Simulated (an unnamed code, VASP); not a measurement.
GaH6 in VASP and in the unnamed code

Contents of INCAR:

```
ALGO     = Normal         # electronic algorithm
EDIFF    = 1E-7           # SCF threshold, eV
EDIFFG   = -0.04          # ionic threshold
ENCUT    = 1230           # plane-wave cutoff, eV
GGA      = PE             # functional
GGA_COMPAT= F            
IBRION   = 2              # ionic algorithm
ISIF     = 3              # what is computed and relaxed
ISMEAR   = 0              # smearing method
LASPH    = T              # aspherical terms in the spheres
LCHARG   = F              # write CHGCAR
LREAL    = F              # projectors in reciprocal space
LWAVE    = F              # write WAVECAR
NELM     = 120            # most SCF steps
NELMIN   = 4            
NSW      = 90             # ionic steps
PREC     = Accurate       # precision mode
SIGMA    = 0.1            # smearing width, eV
```

KPOINTS

```
k-points
0
Gamma
  4 4 4
```

Contents of POSCAR:

```
GaH6
1.0
    3.9250345000      0.0000000000      0.0000000000
    0.0000000000      3.9250345000      0.0000000000
    0.0000000000      0.0000000000      3.9250345000
Ga H
1 6
Direct
    0.0000000000      0.0000000000      0.0000000000
    0.1975000100      0.5000000000      0.5000000000
    0.5000000000      0.1975000100      0.5000000000
    0.8024999900      0.5000000000      0.5000000000
    0.5000000000      0.8024999900      0.5000000000
    0.5000000000      0.5000000000      0.1975000100
    0.5000000000      0.5000000000      0.8024999900
```

Input for the unnamed code:

```yaml
crystal:
  lattice:
    - [3.9250345, 0.0, 0.0]
    - [0.0, 3.9250345, 0.0]
    - [0.0, 0.0, 3.9250345]
  atoms:
    - { symbol: Ga, position: [0.0, 0.0, 0.0] }
    - { symbol: H, position: [0.19750001, 0.5, 0.5] }
    - { symbol: H, position: [0.5, 0.19750001, 0.5] }
    - { symbol: H, position: [0.80249999, 0.5, 0.5] }
    - { symbol: H, position: [0.5, 0.80249999, 0.5] }
    - { symbol: H, position: [0.5, 0.5, 0.19750001] }
    - { symbol: H, position: [0.5, 0.5, 0.80249999] }
basis:
  ecutwfc: 420
kpoints:
  mp_grid: { grid: [4, 4, 4] }
hamiltonian:
  xc: pbe
scf:
  occupations: { method: gaussian, width: 0.1 }
  lower_state_search: "off"
output:
  forces: true
  stress: true
  eigenvalues: true
relax:
  adjacent_minimum: "off"
  f_tol: 0.04
  max_steps: 70
  cell: { stress_tol: 0.4 }
```

Change from the starting cell: species swapped into the LaB6 type (Pm-3m, No. 221).

Alike in both runs: task relaxation of cell and atoms; functional PBE; k mesh 4 × 4 × 4; occupations gaussian, width 0.1 eV; no spin polarisation.

```csv
,VASP,unnamed code
version,VASP 6.6.1,unnamed code
potentials or method,"VASP PAW PBE potentials, release 64 (Ga_d, H_h), cutoff 1230 eV","scalar-relativistic, plane waves, PAW"
valence electrons in the cell,19,19
```

|  | VASP | unnamed code | unnamed code less VASP |
| --- | --- | --- | --- |
| gap on the k mesh at the Fermi level, each at its own relaxed structure (eV) | none | none | - |
| relaxed volume (Å³/atom) | 13.35 | 15.45 | +2.101 |
| relaxed length of the cell vector where the two differ most in proportion (Å) | 4.538 | 4.764 | +0.2266 |

A gap of «none» marks a metal or a gap that the smearing closes. One of these differences is far larger than is usual between the two programs; its cause wasn't traced.

The k mesh is coarse, so the values compare programs but aren't converged. Noted on VASP's run: the volume moved by over 15 %; too few bands were computed for a metal, which may touch its energy and stress.

Run times:

|  | VASP | unnamed code |
| --- | --- | --- |
| wall time | not given | 14 s |
| run on | 1 core | 1 thread |
| processor | Intel Xeon Platinum 8259CL (Skylake/Cascade Lake) | Arm Neoverse V2 |
| launch command | `mpirun -np 1 vasp_std > vasp.out` | `dft run input.yaml --threads 1 --pin off --max-ram 2048MiB --backend cpu --events-out ev --progress --plain --runs-dir out` |

Each run was timed once on a shared host, so it is rough. The unnamed code's time covers its whole relaxation, of 16 steps. The unnamed code was a development build.

A second look at the settings:

There is a warning in the output of the VASP run above:

```
Your highest band is occupied at some k-points! Unless you are
performing a calculation for an insulator or semiconductor, without
unoccupied bands, you have included TOO FEW BANDS!! Please increase
the parameter NBANDS in file INCAR to ensure that the highest band
is unoccupied at all k-points. It is always recommended to include
a few unoccupied bands to accelerate the convergence of
molecular-dynamics runs (even for insulators or semiconductors),
since the presence of unoccupied bands improves wavefunction
prediction and helps to suppress 'band-crossings'.
```

With 13 bands the highest one wasn't always empty. A run without an empty band can't tell whether further states should be occupied, and if they should, its results are off.

So the calculation was run again with this line in the INCAR, and nothing else changed:

```
NBANDS = 19
```

The warning no longer appears.

|  | first run | second run |
| --- | --- | --- |
| relaxed volume per atom (Å³) | 13.35 | 13.42 |
| relaxed length of the first cell vector (Å) | 4.538 | 4.546 |

The relaxed cell differs a little between the runs, which may also reflect where each relaxation stopped.

Both runs used VASP 6.6.1, the later one in a build with local bug fixes that don't change this comparison.
